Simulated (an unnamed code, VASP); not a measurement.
# Ta2O5: VASP beside the unnamed code, part 2 of 2

Wanted: the spread between two codes on one cell, functional and k mesh. The cell is taken from a series of runs on this material, whose earlier steps may have relaxed, scaled, displaced or heated it; both programs get it as it stands.

VASP 6.6.1 and the unnamed code.

So far: The structure; the unnamed code: G0W0 gap, PBE.

## 3. VASP: G0W0 gap, PBE

Level of this step: G0W0 on PBE; plane waves and PAW (Ta_sv_GW, O_GW) (VASP).

The same cell, functional and mesh now go to VASP, with its own data sets.

Lines of VASP's logs that name or quote its potential files are left out.

The run reads the wave functions of an earlier VASP run, which isn't shown here.

INCAR reads:

```
SYSTEM = Ta2O5
PREC = Accurate
ENCUT = 440
ISMEAR = 0
SIGMA = 0.01
LREAL = .FALSE.
GGA = PE
NBANDS = 272
LASPH = .TRUE.
ALGO = EVGW0
NELMGW = 1
ENCUTGW = 110
NOMEGA = 64
PRECFOCK = Fast
NBANDSGW = 48
LWAVE = .FALSE.
LCHARG = .FALSE.
```

POSCAR reads:

```
Ta2O5
1.0
    3.6770000000      0.0000000000      0.0000000000
    0.0000000000      3.8970000000      0.0000000000
    0.0000000000      0.0000000000      6.2170000000
Ta O
2 5
Direct
    0.5000000000      0.0000000000      0.5000000000
    0.0000000000      0.0000000000      0.0000000000
    0.0000000000      0.0000000000      0.3220028454
    0.0000000000      0.0000000000      0.6779971546
    0.5000000000      0.5000000000      0.5000000000
    0.5000000000      0.0000000000      0.0000000000
    0.0000000000      0.5000000000      0.0000000000
```

KPOINTS reads:

```
Automatic mesh
0
Gamma
6 6 4
0 0 0
```

The projector-augmented-wave data sets are Ta_sv_GW and O_GW (PBE family, release 64).

The run is started by

```console
mpirun -np 16 vasp_std
```

Numbers of over 12 decimals in the logs are rounded to 6 here.

What it wrote:

```text
[banner, memory and clock lines left out]
running   16 mpi-ranks, on    1 nodes
 distrk:  each k-point on   16 cores,    1 groups
 distr:  one band on    1 cores,   16 groups

 POSCAR found type information on POSCAR TaO
 POSCAR found :  2 types and       7 ions
|                                                                             |
|           W    W    AA    RRRRR   N    N  II  N    N   GGGG   !!!           |
|           W    W   A  A   R    R  NN   N  II  NN   N  G    G  !!!           |
|           W    W  A    A  R    R  N N  N  II  N N  N  G       !!!           |
|           W WW W  AAAAAA  RRRRR   N  N N  II  N  N N  G  GGG   !            |
|           WW  WW  A    A  R   R   N   NN  II  N   NN  G    G                |
|           W    W  A    A  R    R  N    N  II  N    N   GGGG   !!!           |
|                                                                             |
|     For optimal performance we recommend to set                             |
|       NCORE = 2 up to number-of-cores-per-socket                            |
|     NCORE specifies how many cores store one orbital (NPAR=cpu/NCORE).      |
|     This setting can greatly improve the performance of VASP for DFT.       |
|     The default, NCORE=1 might be grossly inefficient on modern             |
|     multi-core architectures or massively parallel machines. Do your [...]  |
|     Unfortunately you need to use the default for GW and RPA                |
|     calculations (for HF NCORE is supported but not extensively tested      |
|     yet).                                                                   |
|                                                                             |

|                                                                             |
|           W    W    AA    RRRRR   N    N  II  N    N   GGGG   !!!           |
|           W    W   A  A   R    R  NN   N  II  NN   N  G    G  !!!           |
|           W    W  A    A  R    R  N N  N  II  N N  N  G       !!!           |
|           W WW W  AAAAAA  RRRRR   N  N N  II  N  N N  G  GGG   !            |
|           WW  WW  A    A  R   R   N   NN  II  N   NN  G    G                |
|           W    W  A    A  R    R  N    N  II  N    N   GGGG   !!!           |
|                                                                             |
|     The default for ENCUTGWSOFT is different in this version of VASP.       |
|     please manually set ENCUTGWSOFT =110 in the INCAR file.                 |
|                                                                             |

 LDA part: xc-table for (Slater+PW92), standard interpolation
 found WAVECAR, reading the header
 POSCAR, INCAR and KPOINTS ok, starting setup
 FFT: planning ... GRIDC
 FFT: planning ... GRID_SOFT
 FFT: planning ... GRID
 reading WAVECAR
 the WAVECAR file was read successfully
 initial charge from wavefunction

 The Fermi energy was updated, please check that it is located mid-gap
 values below the HOMO (VB) or above the LUMO (CB) will cause erroneous energies
 E-fermi :   4.7678

 calculate exact exchange contribution
 the WAVEDER file was read successfully
|                                                                             |
|           W    W    AA    RRRRR   N    N  II  N    N   GGGG   !!!           |
|           W    W   A  A   R    R  NN   N  II  NN   N  G    G  !!!           |
|           W    W  A    A  R    R  N N  N  II  N N  N  G       !!!           |
|           W WW W  AAAAAA  RRRRR   N  N N  II  N  N N  G  GGG   !            |
|           WW  WW  A    A  R   R   N   NN  II  N   NN  G    G                |
|           W    W  A    A  R    R  N    N  II  N    N   GGGG   !!!           |
|                                                                             |
|     Automatic setting of frequency mesh for GW failed. Frequency mesh       |
|     properly not suitable for determining QP energies. Consider             |
|     increasing number of kpoints.                                           |
|                                                                             |

energies w=
    0.000    0.000    0.786    0.000    1.570    0.000    2.351    0.000
    3.126    0.000    3.895    0.000    4.656    0.000    5.408    0.000
    6.150    0.000    6.882    0.000    7.604    0.000    8.316    0.000
    9.019    0.000    9.711    0.000   10.395    0.000   11.071    0.000
[...]
performed      14970000 updates of chi_q(r,r)
 total number of BLAS operations       6881.20 Gflops
NQ=   5    0.0000    0.1667    0.0000,
|.........|.........|.........|.........|.........|.........|.........|.........
 performed      19235000 updates of chi_q(r,r)
 total number of BLAS operations       8702.08 Gflops
NQ=   6    0.1667    0.1667    0.0000,
|.........|.........|.........|.........|.........|.........|.........|.........
 performed      24127000 updates of chi_q(r,r)
 total number of BLAS operations      10754.48 Gflops
NQ=   7    0.3333    0.1667    0.0000,
|.........|.........|.........|.........|.........|.........|.........|.........
 performed      29019000 updates of chi_q(r,r)
 total number of BLAS operations      12952.78 Gflops
NQ=   8    0.5000    0.1667    0.0000,
[...]
|.........|.........|.........|.........|.........|.........|.........|.........
 performed      84882000 updates of chi_q(r,r)
 total number of BLAS operations      37509.85 Gflops
[... 26 lines left out ...]
 performed     123717000 updates of chi_q(r,r)
 total number of BLAS operations      54309.46 Gflops
NQ=  28    0.5000    0.3333    0.2500,
|.........|.........|.........|.........|.........|.........|.........|.........
 performed     129026000 updates of chi_q(r,r)
 total number of BLAS operations      56635.47 Gflops
NQ=  29    0.0000    0.5000    0.2500,
|.........|.........|.........|.........|.........|.........|.........|.........
 performed     133291000 updates of chi_q(r,r)
 total number of BLAS operations      58503.95 Gflops
NQ=  30    0.1667    0.5000    0.2500,
|.........|.........|.........|.........|.........|.........|.........|.........
 performed     138183000 updates of chi_q(r,r)
 total number of BLAS operations      60467.71 Gflops
NQ=  31    0.3333    0.5000    0.2500,
|.........|.........|.........|.........|.........|.........|.........|.........
 performed     143075000 updates of chi_q(r,r)
 total number of BLAS operations      62538.07 Gflops
NQ=  32    0.5000    0.5000    0.2500,
|.........|.........|.........|.........|.........|.........|.........|.........
 performed     147340000 updates of chi_q(r,r)
 total number of BLAS operations      64374.75 Gflops
NQ=  33    0.0000    0.0000    0.5000,
|.........|.........|.........|.........|.........|.........|.........|.........
 performed     150560000 updates of chi_q(r,r)
 total number of BLAS operations      65883.82 Gflops
NQ=  34    0.1667    0.0000    0.5000,
|.........|.........|.........|.........|.........|.........|.........|.........
 performed     154825000 updates of chi_q(r,r)
 total number of BLAS operations      67816.73 Gflops
NQ=  35    0.3333    0.0000    0.5000,
|.........|.........|.........|.........|.........|.........|.........|.........
 performed     159090000 updates of chi_q(r,r)
 total number of BLAS operations      69749.63 Gflops
NQ=  36    0.5000    0.0000    0.5000,
|.........|.........|.........|.........|.........|.........|.........|.........
 performed     162310000 updates of chi_q(r,r)
 total number of BLAS operations      70996.80 Gflops
NQ=  37    0.0000    0.1667    0.5000,
|.........|.........|.........|.........|.........|.........|.........|.........
 performed     166575000 updates of chi_q(r,r)
 total number of BLAS operations      72897.36 Gflops
NQ=  38    0.1667    0.1667    0.5000,
|.........|.........|.........|.........|.........|.........|.........|.........
 performed     171467000 updates of chi_q(r,r)
 total number of BLAS operations      75077.15 Gflops
NQ=  39    0.3333    0.1667    0.5000,
|.........|.........|.........|.........|.........|.........|.........|.........
 performed     176359000 updates of chi_q(r,r)
 total number of BLAS operations      77220.15 Gflops
NQ=  40    0.5000    0.1667    0.5000,
|.........|.........|.........|.........|.........|.........|.........|.........
 performed     180624000 updates of chi_q(r,r)
 total number of BLAS operations      79056.83 Gflops
NQ=  41    0.0000    0.3333    0.5000,
|.........|.........|.........|.........|.........|.........|.........|.........
 performed     184889000 updates of chi_q(r,r)
 total number of BLAS operations      80925.31 Gflops
NQ=  42    0.1667    0.3333    0.5000,
|.........|.........|.........|.........|.........|.........|.........|.........
 performed     189781000 updates of chi_q(r,r)
 total number of BLAS operations      82995.67 Gflops
NQ=  43    0.3333    0.3333    0.5000,
|.........|.........|.........|.........|.........|.........|.........|.........
 performed     194673000 updates of chi_q(r,r)
 total number of BLAS operations      85138.67 Gflops
NQ=  44    0.5000    0.3333    0.5000,
|.........|.........|.........|.........|.........|.........|.........|.........
 performed     198938000 updates of chi_q(r,r)
 total number of BLAS operations      87104.20 Gflops
NQ=  45    0.0000    0.5000    0.5000,
|.........|.........|.........|.........|.........|.........|.........|.........
 performed     202158000 updates of chi_q(r,r)
 total number of BLAS operations      88397.14 Gflops
NQ=  46    0.1667    0.5000    0.5000,
|.........|.........|.........|.........|.........|.........|.........|.........
 performed     206423000 updates of chi_q(r,r)
 total number of BLAS operations      90233.81 Gflops
NQ=  47    0.3333    0.5000    0.5000,
|.........|.........|.........|.........|.........|.........|.........|.........
 performed     210688000 updates of chi_q(r,r)
 total number of BLAS operations      92070.49 Gflops
NQ=  48    0.5000    0.5000    0.5000,
|.........|.........|.........|.........|.........|.........|.........|.........
 performed     213908000 updates of chi_q(r,r)
 total number of BLAS operations      93457.42 Gflops
 resolving degeneracies of screened two electron integrals

 calculate QP shifts <psi_nk| G(iteration)W_0 |psi_nk>: iteration 1
 entering main loop
```

OUTCAR, selected parts (step 3):

```text
ion  position               nearest neighbor table
   1  0.500  0.000  0.500-   5 1.95   5 1.95   3 2.15   4 2.15   3 2.15   4 2.15
   2  0.000  0.000  0.000-   6 1.84   6 1.84   7 1.95   7 1.95   3 2.00   4 2.00
   3  0.000  0.000  0.322-   2 2.00   1 2.15   1 2.15
   4  0.000  0.000  0.678-   2 2.00   1 2.15   1 2.15
   5  0.500  0.500  0.500-   1 1.95   1 1.95
   6  0.500  0.000  0.000-   2 1.84   2 1.84
   7  0.000  0.500  0.000-   2 1.95   2 1.95

  LATTYP: Found a simple orthorhombic cell.
 ALAT       =     3.6770000000
 B/A-ratio  =     1.0598313843
 C/A-ratio  =     1.6907805276

 Subroutine GETGRP returns: Found  8 space group operations
 (whereof  8 operations were pure point group operations)

The static configuration has the point symmetry D_2h.

 Found     48 irreducible k-points:

   k-points           NKPTS =     48   k-points in BZ     NKDIM =    144   number of bands    NBANDS=    272

   dimension x,y,z NGX =    28 NGY =   28 NGZ =   48
   dimension x,y,z NGXF=    56 NGYF=   56 NGZF=   96

   ENCUT  =  440.0 eV  32.34 Ry    5.69 a.u.   6.29  6.67 10.63*2*pi/ulx,y,z

   NELECT =      56.0000    total number of electrons

  energy-cutoff  :      440.00
  volume of cell :       89.09
      direct lattice vectors                 reciprocal lattice vectors
     3.677000000  0.000000000  0.000000000     0.271960838  0.000000000  0.000000000
     0.000000000  3.897000000  0.000000000     0.000000000  0.256607647  0.000000000
     0.000000000  0.000000000  6.217000000     0.000000000  0.000000000  0.160849284

 k-points in reciprocal lattice and weights: Automatic mesh
   0.00000000  0.00000000  0.00000000       0.007
   0.16666667  0.00000000  0.00000000       0.014
   0.33333333  0.00000000  0.00000000       0.014
   0.50000000  0.00000000  0.00000000       0.007
   0.00000000  0.16666667  0.00000000       0.014
   0.16666667  0.16666667  0.00000000       0.028
   0.33333333  0.16666667  0.00000000       0.028
   0.50000000  0.16666667  0.00000000       0.014
   0.00000000  0.33333333  0.00000000       0.014
[...]
0.33333333  0.50000000  0.50000000       0.014
   0.50000000  0.50000000  0.50000000       0.007

 E-fermi :   4.7678

 QP shifts <psi_nk| G(iteration)W_0 |psi_nk>: iteration 1
 for sc-GW calculations column KS-energies equals QP-energies in previous step
 and V_xc(KS)=  KS-energies - (<T + V_ion + V_H > + <T+V_H+V_ion>^1  + <V_x>^1)
 k-point   1 :       0.0000    0.0000    0.0000
  band No.  KS-energies  QP-energies   sigma(KS)   V_xc(KS)     V^pw_x(r,r')   Z            occupation Imag(sigma)
    ...
     25       3.1077       2.6868     -19.9874     -19.4120     -24.4762       0.7317       2.0000       0.3608
     26       3.7780       3.3699     -20.7772     -20.2268     -25.2447       0.7415       2.0000       0.3271
     27       3.7780       3.3699     -20.7772     -20.2268     -25.2447       0.7415       2.0000       0.3271
     28       3.9752       3.5199     -20.2073     -19.5819     -24.8821       0.7280       2.0000       0.3712
     29       5.0816       5.7371     -12.5689     -13.4214      -7.7719       0.7688       0.0000      -0.3102
     30       5.4863       6.2603     -13.7299     -14.7205      -9.3856       0.7813       0.0000      -0.2512
     31       5.8640       6.6789     -14.3382     -15.4059     -10.0820       0.7632       0.0000      -0.2840
     32       6.8493       7.7631     -13.7880     -14.9402      -9.2225       0.7931       0.0000      -0.2538
    ...

 k-point   2 :       0.1667    0.0000    0.0000
  band No.  KS-energies  QP-energies   sigma(KS)   V_xc(KS)     V^pw_x(r,r')   Z            occupation Imag(sigma)
    ...
     25       2.8364       2.4021     -19.8439     -19.2526     -24.3361       0.7345       2.0000       0.3679
     26       3.5891       3.0908     -21.0345     -20.3699     -25.5047       0.7498       2.0000       0.3203
     27       3.6356       3.1063     -19.2762     -18.5425     -23.9561       0.7215       2.0000       0.4096
     28       3.7381       3.3663     -20.0197     -19.5114     -24.3808       0.7315       2.0000       0.3434
     29       5.3615       6.0817     -13.4311     -14.3782      -8.7198       0.7604       0.0000      -0.3244
     30       5.6550       6.4461     -14.1724     -15.2029      -9.9735       0.7677       0.0000      -0.2738
     31       5.9792       6.7812     -14.5716     -15.6135     -10.5075       0.7697       0.0000      -0.2547
     32       7.8146       8.8176     -14.6843     -15.9702     -10.1750       0.7800       0.0000      -0.2833
    ...

 k-point   3 :       0.3333    0.0000    0.0000
  band No.  KS-energies  QP-energies   sigma(KS)   V_xc(KS)     V^pw_x(r,r')   Z            occupation Imag(sigma)
    ...
     25       2.5552       2.0916     -19.8094     -19.1780     -24.4186       0.7342       2.0000       0.3817
     26       3.2528       2.6436     -18.5529     -17.7095     -23.2691       0.7222       2.0000       0.4489
     27       3.4371       2.9045     -20.9909     -20.2797     -25.5221       0.7489       2.0000       0.3279
     28       3.6404       3.2365     -19.7163     -19.1629     -24.0584       0.7297       2.0000       0.3541
     29       5.1858       5.9185     -13.6612     -14.6076      -9.5014       0.7741       0.0000      -0.2559
     30       5.2560       6.0201     -13.5404     -14.5458      -8.6676       0.7601       0.0000      -0.3307
     31       6.7819       7.6628     -15.5274     -16.6873     -11.5687       0.7595       0.0000      -0.2844
     32       8.2596       9.2101     -14.9640     -16.1914     -10.7714       0.7744       0.0000      -0.2703
    ...

 k-point   4 :       0.5000    0.0000    0.0000
  band No.  KS-energies  QP-energies   sigma(KS)   V_xc(KS)     V^pw_x(r,r')   Z            occupation Imag(sigma)
    ...
     25       2.4800       2.1520     -20.2709     -19.8280     -24.3144       0.7405       2.0000       0.3042
     26       3.0847       2.4462     -18.2307     -17.3480     -22.9256       0.7233       2.0000       0.4632
     27       3.4010       2.8578     -21.0038     -20.2783     -25.5675       0.7487       2.0000       0.3305
     28       3.4915       3.0262     -19.1324     -18.4928     -23.4447       0.7275       2.0000       0.3746
     29       4.9183       5.6214     -13.2622     -14.1647      -9.0406       0.7790       0.0000      -0.2513
     30       4.9977       5.7505     -13.2628     -14.2495      -8.3347       0.7629       0.0000      -0.3203
     31       7.1441       8.0675     -15.9040     -17.1262     -11.9288       0.7555       0.0000      -0.3040
     32       8.0364       9.0999     -15.9135     -17.3070     -11.7267       0.7632       0.0000      -0.2936
    ...

[... 4 further parts left out ...]
```

## 4. Comparison

Known differences besides the potentials themselves: fixed occupations in the unnamed code, narrow Gaussian smearing in VASP; the data sets hold 84 valence electrons in the unnamed code (on PAW files that the input asks for by source) and 56 in VASP; the cutoff is 930 eV in the unnamed code and 440 eV in VASP; the unnamed code integrates over frequency by contour deformation, VASP on a grid of NOMEGA points. Total energies have different zeros and are not compared.

Compared:

| quantity | unnamed code | VASP | difference |
| --- | --- | --- | --- |
| G0W0 gap on the mesh (eV) | 1.17 | 1.37 | -0.21 |
| Kohn-Sham gap under it (eV) | 0.33 | 0.30 | +0.03 |

VASP's log warns that its frequency grid doesn't suit quasiparticle energies on this mesh.

## 5. Outcome

```json
{
 "difference in G0W0 gap on the mesh (G0W0 gap, PBE)": "-0.21 eV"
}
```

What this shows: The difference in G0W0 gap on the mesh is -0.21 eV (G0W0 gap, PBE). The data sets hold unlike numbers of valence electrons (84 in the unnamed code and 56 in VASP), so part of the differences may come from the potentials. What causes the difference of the G0W0 gap, PBE pair stays open here. Such differences can come from data sets, numerical settings and the points named under the comparisons, not from the functional's error against experiment.

## A fault in the set-up: too few frequencies

The log of VASP's run of step 3 holds a warning that should have been acted on:

```text
|     Automatic setting of frequency mesh for GW failed. Frequency mesh       |
|     properly not suitable for determining QP energies. Consider             |
|     increasing number of kpoints.                                           |
```

NOMEGA = 64 has to cover frequencies up to 409 eV, and near 10 eV its points are 0.68 eV apart. Its first step, 0.79 eV, is too large beside a starting gap of 0.30 eV. The warning suggests more k points, but the grid itself can be refined on the same mesh. Unless CSHIFT is set, fewer frequencies also mean a wider broadening of the response, and a wide broadening shifts the quasiparticle levels.

The rerun takes more frequencies, sets the end of the grid's dense part (OMEGAMAX), and fixes CSHIFT so that grid and broadening can be tested one at a time. After a fresh ground state and empty bands, the GW step runs with these changes:

```diff
-NOMEGA = 64
+NOMEGA = 768
+MAXMEM = 1400
+OMEGAMAX = 30
+CSHIFT = 0.2
```

MAXMEM only caps each rank's memory. The series that tests it:

| run | NOMEGA | OMEGAMAX (eV) | CSHIFT (eV) | spacing near 10 eV (eV) | grid warning | gap (eV) |
| --- | --- | --- | --- | --- | --- | --- |
| first run | 64 | default | default | 0.68 | yes | 1.375 |
| the same again | 64 | default | default | 0.68 | yes | 1.375 |
| test | 192 | 30 | 0.4 | 0.12 | yes | 1.208 |
| test | 192 | 30 | 0.2 | 0.12 | yes | 1.180 |
| test | 384 | 30 | 0.2 | 0.11 | no | 1.171 |
| rerun | 768 | 30 | 0.2 | 0.08 | no | 1.169 |
| test | 768 | 30 | 0.1 | 0.08 | no | 1.159 |

Doubling the grid from 384 to 768 points moves the gap by 2 meV, and the warning is gone. Halving the broadening from 0.4 to 0.2 eV moves it by 28 meV, and halving it again by 10 meV. The rerun is thus converged in the frequency integration to about 0.03 eV. The first run was on 16 MPI ranks of Intel Xeon 6975P-C (Granite Rapids), shared host. The new runs used another build of VASP 6.6.1, on 17 MPI ranks of AMD EPYC (Zen 3) in a virtual machine, shared host.

The quasiparticle gap on this mesh is 1.17 eV, not 1.37 eV: the first grid put it 0.21 eV (18 %) too high. The GW correction to the starting gap is +0.87 eV in place of +1.07 eV. The smallest direct gap goes from 1.57 to 1.35 eV. Any other number that rests on VASP's first quasiparticle levels is still that of the coarse grid. Convergence in the bands, the response cutoff and the k mesh is a separate matter, which this test doesn't settle.

Beside the unnamed code, whose run is unchanged:

| quantity (eV) | unnamed code | VASP, first | VASP, rerun | difference, first | difference, rerun |
| --- | --- | --- | --- | --- | --- |
| G0W0 gap | 1.17 | 1.37 | 1.17 | -0.21 | 0.00 |

The two programs' G0W0 gaps were 0.21 eV apart, and now agree to 0.01 eV. Most of the first difference came from VASP's frequency grid.

[Lines on the potential files, build, host, timing and source positions are cut from VASP's logs without a mark.]

[Logs are printed without paths, hosts, clocks, repeated set-up lines and the standing remarks that a program may print on its own settings, such as how far it seeks lower states.]

[Hosts, paths, dates, database ids (printed as entryN), source tags and the programs' standing remarks are cut or masked in the printed files.]

[VASP runs that did not converge can be left out without a line of their own.]
